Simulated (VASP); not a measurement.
Al3Pd:

```
Al Pd
1.0
     3.94691    0.00000    0.00000
     0.00000    3.94691    0.00000
     0.00000    0.00000    3.94691
Al Pd
3 1
Cartesian
  0.0000 1.9735 1.9735
  1.9735 0.0000 1.9735
  1.9735 1.9735 0.0000
  0.0000 0.0000 0.0000
```

| Item | Value |
| --- | --- |
| Program | VASP 6.6.1 |
| Task | relaxation of cell and atoms |
| Functional | PBE |
| Dispersion | D3(BJ) |
| Potentials or basis | VASP PAW PBE potentials, release 64 (Al, Pd) |
| Cutoff | 500 eV |
| k mesh | 4 × 4 × 4 |
| Occupations | gaussian, width 0.3 eV |
| Spin | no spin polarisation |

At the start: pressure -3.3 GPa; volume 15.37 Å³/atom.

How do energy, volume and symmetry change on relaxing?

Over 3 steps the energy falls by 4.5 meV/atom and the volume is 14.95 Å³/atom (-2.8 %); space group Pm-3m (No. 221, to 0.1 Å) before and after.

Step by step:
```csv
step,energy change (eV),largest force (eV/Å),pressure (GPa),volume (Å³)
1,0.0000,0.0000,-3.26,61.49
2,-0.0105,0.0000,2.31,58.74
3,-0.0178,0.0000,0.00,59.78
```

Final structure:
```xyz
4
Lattice="3.9102 0.0000 0.0000 0.0000 3.9102 0.0000 0.0000 0.0000 3.9102" Properties=species:S:1:pos:R:3 pbc="T T T"
Al    0.0000    1.9551    1.9551
Al    1.9551    0.0000    1.9551
Al    1.9551    1.9551    0.0000
Pd    0.0000    0.0000    0.0000
```

Caveat: the k points lie up to 0.40 Å⁻¹ apart in the final cell; the highest band isn't always empty, so the run may have too few bands; so wide a smearing shifts energies and pressures.

Timing: the PBE+D3(BJ) cell relaxation behind this (4 atoms in its input) took 41 s on one MPI rank of Intel Xeon (Emerald Rapids). Command: `mpirun -np 1 vasp_std > vasp.out`. The host was shared with other jobs.

A second look at the settings:

The output of the VASP run above holds a warning:

```
Your highest band is occupied at some k-points! Unless you are
performing a calculation for an insulator or semiconductor, without
unoccupied bands, you have included TOO FEW BANDS!! Please increase
the parameter NBANDS in file INCAR to ensure that the highest band
is unoccupied at all k-points. It is always recommended to include
a few unoccupied bands to accelerate the convergence of
molecular-dynamics runs (even for insulators or semiconductors),
since the presence of unoccupied bands improves wavefunction
prediction and helps to suppress 'band-crossings'.
```

With 13 bands the highest one wasn't always empty. A run without an empty band can't tell whether further states should be occupied, and if they should, its results are off.

So the calculation was run again with this line in the INCAR, all else as before:

```
NBANDS = 19
```

The warning no longer appears.

|  | first run | second run |
| --- | --- | --- |
| relaxed volume per atom (Å³) | 14.95 | 14.95 |
| relaxed length of the first cell vector (Å) | 3.910 | 3.910 |

Here the values hardly move, which could only be known by checking.

Both runs used VASP 6.6.1, the later one in a build with local bug fixes. The second took 30 s on one core of an Intel Xeon Platinum 8375C, on a shared host.
